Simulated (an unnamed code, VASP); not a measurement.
# HfS2: VASP beside the unnamed code, part 2 of 2

Wanted: the spread between two codes on one cell, functional and k mesh.

VASP 6.6.1 and the unnamed code.

So far: The structure; VASP: G0W0 gap, PBE.

## Step 3: unnamed code: G0W0 gap, PBE

Level of this step: the unnamed code beside VASP: G0W0 on Kohn-Sham DFT, plane waves, PBE, G0W0 (unnamed code).

The unnamed code runs on its default PAW (the set named soft_2) files.

The same cell, functional and mesh now go to the unnamed code, which takes its cutoff from its data sets.

File input.yaml:

```yaml
crystal:
  lattice:
    - [3.5653644711, 0.0, 0.0]
    - [-1.7826822356, 3.0876962057, 0.0]
    - [0.0, 0.0, 5.9319448761]
  atoms:
    - { symbol: Hf, position: [0.0, 0.0, 0.0] }
    - { symbol: S, position: [0.3333333333, 0.6666666667, 0.2388795108] }
    - { symbol: S, position: [0.6666666667, 0.3333333333, 0.7611204892] }
hamiltonian:
  xc: pbe
  pseudopotentials: { kind: paw }
kpoints:
  mp_grid: { grid: [6, 6, 4] }
scf:
  occupations: { method: fixed }
gw:
  n_empty_bands: 284
  ecut_chi: 150.0
  qp_bands: [v2, c2]
  qp_kpoints: band_edges
  screening: { model: contour_deformation }
```

Command:

```sh
$ dft run input.yaml --threads 4 --pin off --max-ram 9216MiB --backend cpu --events-out ev --progress --plain --runs-dir out
```

Numbers of over 12 decimals in the logs are rounded to 6 here.

The program printed:

```text
Engine: dft, aarch64-unknown-linux-gnu
Pseudopotentials: kind: paw
Pseudopotential: Hf, paw, valence charge 26, recommended cutoff 420 eV (normal), Hf.paw
Pseudopotential: S, paw, valence charge 6, recommended cutoff 420 eV (normal), S.paw
Functional definition: PBE
  parameter kappa = 0.804
  parameter beta = 0.066725
  exchange = pbe_x(kappa = kappa, mu = beta*pi^2/3)
  correlation = pbe_c(beta = beta)
Crystal: 3 atoms, lattice volume = 65.303 Å³
Basis set: ecut = 420 eV, 1285 PW (Γ)
Bands: 23, of which v1, the nominal top of the filled ones, is band 19 counted from 1 (18 counted from 0)
Symmetry: 12 space group operations
Space group: P-3m1 (ITA 164), of the structure as read, at distance tolerance 4.0e-5 Å
k-points: 24 of 144
Non-local potential: Hf, projectors of the file, l = 0: 3, l = 1: 2, l = 2: 2, l = 3: 3
Non-local potential: S, projectors of the file, l = 0: 2, l = 1: 2, l = 2: 2
PAW form: soft (Blöchl's): semilocal exchange-correlation on the pseudo side does not see the compensation charge
PAW one-centre angular grid: Hf, 590 points (default); XC on 64 Gauss nodes
PAW one-centre angular grid: S, 110 points (default); XC on 64 Gauss nodes
Initial density: superposition of atomic densities (neutral atoms: chi_scale 0, normalization atom), corrected by the library's trained network
Initial wavefunctions: pseudopotential atomic-orbital guess
Functional: x = pbe(κ = 0.804, μ = 0.219515), c = pbe(β = 0.066725)
SCF iter   1: F=—  HF=-17530.075043 eV  |F-HF|=—  |Δ(HF+E_count)|=         —  Δρ=1.39e-3  dr2=7.64e-4  ethr=1.77e-3  ⟨swp⟩=5.0  Hψ=2121  notcnv=0  defer=41
preconditioner: auto → Resta (q_TF=auto, 2.493 Å⁻¹)  ε∞=5.5  [insulator: Δε(μ)=1.050 eV  Ē_g=11.829 eV  n_scr=22 (ndim 8)  ℏωp=25.2 eV  f_vac=0.088  ε∞_Penn≈5.5]
SCF iter   2: F=—  HF=-17530.074054 eV  |F-HF|=—  |Δ(HF+E_count)|=   9.89e-4  Δρ=8.33e-4  dr2=2.37e-4  ethr=2.01e-6  ⟨swp⟩=2.7  Hψ=1249  notcnv=0  defer=45
SCF iter   3: F=—  HF=-17530.074396 eV  |F-HF|=—  |Δ(HF+E_count)|=   3.43e-4  Δρ=2.15e-4  dr2=5.79e-5  ethr=6.25e-7  ⟨swp⟩=2.0  Hψ=852  notcnv=0  defer=44
SCF iter   4: F=—  HF=-17530.074418 eV  |F-HF|=—  |Δ(HF+E_count)|=   2.12e-5  Δρ=6.94e-5  dr2=7.23e-6  ethr=1.52e-7  ⟨swp⟩=2.0  Hψ=864  notcnv=0  defer=3
SCF iter   5: F=—  HF=-17530.074420 eV  |F-HF|=—  |Δ(HF+E_count)|=   2.24e-6  Δρ=5.00e-5  dr2=3.18e-6  ethr=1.90e-8  ⟨swp⟩=2.0  Hψ=1003  notcnv=0  defer=5
SCF iter   6: F=—  HF=-17530.074421 eV  |F-HF|=—  |Δ(HF+E_count)|=   1.29e-6  Δρ=1.44e-5  dr2=1.92e-7  ethr=8.36e-9  ⟨swp⟩=2.0  Hψ=897  notcnv=0  defer=9
SCF iter   7: F=-17530.074421 eV  HF=-17530.074421 eV  |F-HF|=2.49e-8  |Δ(HF+E_count)|=   2.63e-7  Δρ=3.72e-6  dr2=1.39e-8  ethr=2.63e-10  ⟨swp⟩=5.5  Hψ=1817  notcnv=0
SCF 1 converged in 7 iterations: F = -17530.074421 eV  dr2 = 1.39e-8
  greatest PAW one-centre occupation: 0.999 electrons in one spin orbital (limit 2), on the Hf atom at site 0 (counted from 0), in its partial waves of l = 0
NSCF: frozen V_eff on 24 k-points
G₀W₀ screening: q 1/24
G₀W₀ screening: q 2/24 (q-point 16)
G₀W₀ screening: q 3/24 (q-point 18)
G₀W₀ screening: q 4/24 (q-point 19)
G₀W₀ screening: q 5/24 (q-point 20)
G₀W₀ screening: q 6/24 (q-point 21)
G₀W₀ screening: q 7/24 (q-point 4)
G₀W₀ screening: q 8/24 (q-point 5)
G₀W₀ screening: q 9/24 (q-point 6)
G₀W₀ screening: q 10/24 (q-point 7)
G₀W₀ screening: q 11/24 (q-point 8)
G₀W₀ screening: q 12/24 (q-point 9)
G₀W₀ screening: q 13/24 (q-point 10)
G₀W₀ screening: q 14/24 (q-point 11)
G₀W₀ screening: q 15/24 (q-point 13)
G₀W₀ screening: q 16/24 (q-point 15)
G₀W₀ screening: q 17/24
G₀W₀ screening: q 18/24 (q-point 23)
G₀W₀ screening: q 19/24 (q-point 12)
G₀W₀ screening: q 20/24 (q-point 14)
G₀W₀ screening: q 21/24 (q-point 2)
G₀W₀ screening: q 22/24
G₀W₀ screening: q 23/24 (q-point 24)
G₀W₀ screening: q 24/24 (q-point 3)
G₀W₀ self-energy: k 1/16
G₀W₀ self-energy: k 2/16
G₀W₀ self-energy: k 3/16
G₀W₀ self-energy: k 4/16
G₀W₀ self-energy: k 5/16
G₀W₀ self-energy: k 6/16
G₀W₀ self-energy: k 7/16
G₀W₀ self-energy: k 8/16
G₀W₀ self-energy: k 9/16
G₀W₀ self-energy: k 10/16
G₀W₀ self-energy: k 11/16
G₀W₀ self-energy: k 12/16
G₀W₀ self-energy: k 13/16
G₀W₀ self-energy: k 14/16
G₀W₀ self-energy: k 15/16
G₀W₀ self-energy: k 16/16
SCF converged after 7 iterations
Free energy (F): -17530.074421 eV
Harris-Foulkes:  -17530.074421 eV  (|F-HF|=2.49e-8)
Internal energy: -17530.074421 eV  (E = F + TS)
E sigma→0 (E₀):  -17530.074421 eV
Fermi energy:    9.346129 eV
--- Per-component energies (eV) ---
  E_band       = -193.944425
  E_kinetic    = 638.788960
  E_local      = -8315.285039  (includes V_loc(G=0)·N_el)
  E_nonlocal   = -1186.341758
  E_hartree    = 3849.107345
  E_xc         = -495.666993
  E_vxc        = -442.867474  (∫ρ·V_xc dr)
  E_paw        = -8128.224606  (= ΣΔE_a)
  E_vpaw       = 1413.545050  (= ΣTr[D̂ρ^β])
  E_aug_tail   = 0.000002  (compensation charges beyond the density's cutoff)
  E_ewald      = -3892.452332
  E_smearing   = -0.000000  (= −TS)
  E_closure    = 0.000000  (closes the sum)
  Σ components = -17530.074421   (vs F -17530.074421, Δ=0.00e0)
--- Band table (eV; the first three rows and the last of 24) ---
  k-point 0: bands = [... 15 lower, 6.4286, 9.2746, 9.3461, 9.3461, 11.3517, 11.3517, 12.0288, 15.0568]
  k-point 1: bands = [... 15 lower, 6.4434, 8.4378, 9.2919, 9.2919, 11.3335, 11.3335, 12.2822, 15.2411]
  k-point 2: bands = [... 15 lower, 6.4585, 7.5374, 9.2388, 9.2388, 11.3150, 11.3150, 12.4082, 15.4429]
  k-point 23: bands = [... 15 lower, 5.4982, 7.1634, 7.4507, 7.4507, 12.2009, 12.8414, 12.8414, 15.8047]
--- G₀W₀: contour deformation, 7 samples at zero and on the imaginary axis and 1 off it, 144 q-points, 284 empty bands' worth ---
  eigenvalues of the whole cell's RPA ε∞ on this k-mesh (on a slab, of 1 + 4πα/V) = 4.7311, 11.9596, 11.9596; static W/v taken at q = 0 is 0.096447
  bands read: the sum over 303 bands ends inside a degenerate multiplet in 3 slots, whose members it reads at an even weight; the widest, k=0: bands 303 to 304 (counted from 1) at 1/2 each
  gw.qp_kpoints: band_edges: 16 of 24 stored k-points solved, in 1 pass; an edge of the gap read off the rows below is read off those points alone
    valence top: of the k-points left out ik 14 came nearest to being solved in a further pass, in band 19 (counted from 1, as in the quasiparticle table): it holds the edge there only if its correction is more favourable than any solved in that band by at least 0.518 eV; those differ by 0.106 eV
    conduction bottom: of the k-points left out ik 6 came nearest to being solved in a further pass, in band 20 (counted from 1, as in the quasiparticle table): it holds the edge there only if its correction is more favourable than any solved in that band by at least 0.826 eV; those differ by 0.135 eV
    ik  band        ε_KS         Σx   Σc(E_QP)       V_xc       Z   E_QP_lin       E_QP  E_QP is
     0    18      9.3461   -18.9150     1.6490   -16.6469  0.7505     8.7199     8.7271  root
     0    19      9.3461   -18.9150     1.6490   -16.6469  0.7505     8.7199     8.7271  root
     0    20     11.3517   -10.9491    -4.7060   -16.0350  0.7568    11.7349    11.7316  root
     0    21     11.3517   -10.9491    -4.7060   -16.0350  0.7568    11.7349    11.7316  root
     1    18      9.2919   -18.8675     1.6711   -16.5741  0.7499     8.6622     8.6696  root
     1    19      9.2919   -18.8675     1.6711   -16.5741  0.7499     8.6622     8.6696  root
     1    20     11.3335   -10.9111    -4.6960   -15.9843  0.7572    11.7139    11.7107  root
     1    21     11.3335   -10.9111    -4.6960   -15.9843  0.7572    11.7139    11.7107  root
     2    18      9.2388   -18.8247     1.6941   -16.5048  0.7493     8.6053     8.6129  root
     2    19      9.2388   -18.8247     1.6941   -16.5048  0.7493     8.6053     8.6129  root
     2    20     11.3150   -10.8729    -4.6856   -15.9332  0.7576    11.6928    11.6897  root
     2    21     11.3150   -10.8729    -4.6856   -15.9332  0.7576    11.6928    11.6897  root
     3    18      8.6788   -18.3741     1.6664   -16.1014  0.7461     8.0646     8.0725  root
     3    19      9.2828   -18.6176     1.8160   -16.1852  0.7419     8.6585     8.6664  root
     3    20     11.2503   -10.6644    -4.4930   -15.4844  0.7567    11.5797    11.5773  root
     3    21     12.1839   -11.3594    -4.8920   -16.6075  0.7399    12.5431    12.5399  root
     4    18      8.7195   -18.3841     1.6351   -16.1467  0.7468     8.1096     8.1172  root
     4    19      8.9292   -18.3700     1.9085   -15.8262  0.7401     8.2842     8.2939  root
     4    20     11.2079   -10.6030    -4.4901   -15.4174  0.7580    11.5344    11.5322  root
     4    21     12.1817   -11.3844    -4.8653   -16.6012  0.7401    12.5363    12.5332  root
     5    18      8.3497   -18.0058     2.1709   -15.1672  0.7322     7.6684     7.6820  root
     5    19      8.6228   -18.3050     1.6864   -16.0077  0.7455     8.0037     8.0119  root
     5    20     11.1993   -10.6376    -4.4510   -15.4047  0.7588    11.5175    11.5154  root
     5    21     12.1916   -11.4018    -4.8862   -16.6430  0.7398    12.5498    12.5466  root
[...]
20    18      7.2369   -18.6909     2.5879   -15.4745  0.7109     6.5982     6.6084  root
    20    19      7.8448   -18.3120     2.4405   -15.1965  0.7223     7.1552     7.1699  root
    20    20     11.5453   -10.9663    -4.3561   -15.5954  0.7496    11.8197    11.8182  root
    20    21     12.8298   -10.7898    -5.1976   -16.3465  0.7354    13.1924    13.1889  root
    23    18      7.4507   -18.7852     2.5154   -15.6747  0.7065     6.8469     6.8556  root
    23    19      7.4507   -18.7852     2.5154   -15.6747  0.7065     6.8469     6.8556  root
    23    20     12.2009   -10.5854    -5.1972   -16.1634  0.7459    12.5854    12.5817  root
    23    21     12.8414   -10.5499    -5.1605   -16.0491  0.7334    13.1834    13.1801  root
```

Elapsed: 4.4 min, on 4 threads of Arm Neoverse V2, shared host; peak memory 0.92 GiB.

## Step 4: Side by side

Known differences besides the potentials themselves: the two programs' PAW sets differ in cores and partial waves; the data sets hold 38 valence electrons in the unnamed code (default PAW (the set named soft_2) files) and 24 in VASP; the cutoff is 420 eV in the unnamed code and 330 eV in VASP; the unnamed code integrates over frequency by contour deformation, VASP on a grid of NOMEGA points. Total energies have different zeros and are not compared.

Compared:

```csv
quantity,unnamed code,VASP,difference
G0W0 gap on the mesh (eV),1.92,2.17,-0.25
PBE gap under it (eV),1.04,1.05,-0.01
```

VASP's log warns that its frequency grid doesn't suit quasiparticle energies on this mesh.

## Step 5: Other set-ups

Further runs change the set-up of one program: the unnamed code's method, potentials or start, or VASP's data sets, cutoff or form of LDA. The table gives the unnamed code less VASP for each quantity, since a change that brings one quantity closer may part another.

```csv
run,G0W0 gap on the mesh (eV),PBE gap under it (eV)
as above,-0.25,-0.011
The unnamed code's larger PAW set (cutoff 620 eV),-0.26,-0.013
norm-conserving potentials (cutoff 789 eV),-0.22,0.024
```

Wall times of the further runs, in the table's order: the unnamed code 5.1 min and the unnamed code 4.8 min, on 4 threads of Arm Neoverse V2, shared host.

## Step 6: Summary of results

```yaml
difference_in_g0w0_gap_on_the_mesh_g0w0_gap_pbe: -0.25 eV
```

What this shows: The difference in G0W0 gap on the mesh is -0.25 eV (G0W0 gap, PBE), beyond the 0.15 eV picked in this series as the mark of a large difference. G0W0 gap, PBE, norm-conserving potentials (cutoff 789 eV): the difference in PBE gap under it goes from -0.011 to 0.024 eV. Such differences can come from data sets, numerical settings and the points named under the comparisons, not from the functional's error against experiment.

## Going back to the frequency grid

The run discussed here is shown in an earlier part, not in this one.

One thing was left open. The log of VASP's G0W0 run says:

```text
 -----------------------------------------------------------------------------
|                                                                             |
|           W    W    AA    RRRRR   N    N  II  N    N   GGGG   !!!           |
|           W    W   A  A   R    R  NN   N  II  NN   N  G    G  !!!           |
|           W    W  A    A  R    R  N N  N  II  N N  N  G       !!!           |
|           W WW W  AAAAAA  RRRRR   N  N N  II  N  N N  G  GGG   !            |
|           WW  WW  A    A  R   R   N   NN  II  N   NN  G    G                |
|           W    W  A    A  R    R  N    N  II  N    N   GGGG   !!!           |
|                                                                             |
|     Automatic setting of frequency mesh for GW failed. Frequency mesh       |
|     properly not suitable for determining QP energies. Consider             |
|     increasing number of kpoints.                                           |
|                                                                             |
 -----------------------------------------------------------------------------
```

The input set NOMEGA = 48 and nothing else about the grid, which reaches 354 eV with a spacing of 0.79 eV near 10 eV. Its first step, 0.93 eV, is too large beside a starting gap of 1.05 eV. The warning suggests more k points, but the grid itself can be refined on the same mesh. Unless CSHIFT is set, fewer frequencies also mean a wider broadening of the response, and a wide broadening shifts the quasiparticle levels.

The rerun takes more frequencies, sets the end of the grid's dense part (OMEGAMAX), and fixes CSHIFT so that grid and broadening can be tested one at a time. After a fresh ground state and empty bands, the GW step runs with these changes:

```diff
-NOMEGA = 48
+NOMEGA = 384
+KPAR = 2
+MAXMEM = 1400
+OMEGAMAX = 30
+CSHIFT = 0.2
```

MAXMEM only caps each rank's memory and KPAR shares the k points among the ranks. All runs of the test:

| run | NOMEGA | OMEGAMAX (eV) | CSHIFT (eV) | spacing near 10 eV (eV) | grid warning | gap (eV) |
| --- | --- | --- | --- | --- | --- | --- |
| first run | 48 | default | default | 0.79 | yes | 2.170 |
| the same again | 48 | default | default | 0.79 | yes | 2.170 |
| test | 192 | 30 | 0.4 | 0.31 | no | 1.990 |
| test | 192 | 30 | 0.2 | 0.31 | no | 1.970 |
| rerun | 384 | 30 | 0.2 | 0.15 | no | 1.968 |

Doubling the grid from 192 to 384 points moves the gap by 2 meV, and the warning is gone. Halving the broadening from 0.4 to 0.2 eV moves it by 20 meV. That leaves about 0.02 eV of doubt from the frequency integration. The first run was on 8 MPI ranks of AMD EPYC 9R45 (Zen 5), shared host. The new runs used another build of VASP 6.6.1, on 16 MPI ranks of AMD EPYC (Zen 4) in a virtual machine, shared host.

The quasiparticle gap on this mesh is 1.97 eV, not 2.17 eV: the first grid put it 0.20 eV (10 %) too high. The GW correction to the starting gap is +0.91 eV in place of +1.12 eV. Anything else that rests on VASP's first quasiparticle levels still carries the first grid's error. Convergence in the bands, the response cutoff and the k mesh is a separate matter, which this test doesn't settle.

Beside the unnamed code, whose run is unchanged:

| quantity (eV) | unnamed code | VASP, first | VASP, rerun | difference, first | difference, rerun |
| --- | --- | --- | --- | --- | --- |
| G0W0 gap | 1.92 | 2.17 | 1.97 | -0.25 | -0.04 |

The two programs' G0W0 gaps were 0.25 eV apart, and now are 0.04 eV apart. Most of the first difference came from VASP's frequency grid.

[Lines on the potential files, build, host, timing and source positions are cut from VASP's logs without a mark.]

[Logs are printed without paths, hosts, clocks, repeated set-up lines and the standing remarks that a program may print on its own settings, such as how far it seeks lower states.]

[Hosts, paths, dates, database ids (printed as entryN), source tags and the programs' standing remarks are cut or masked in the printed files.]
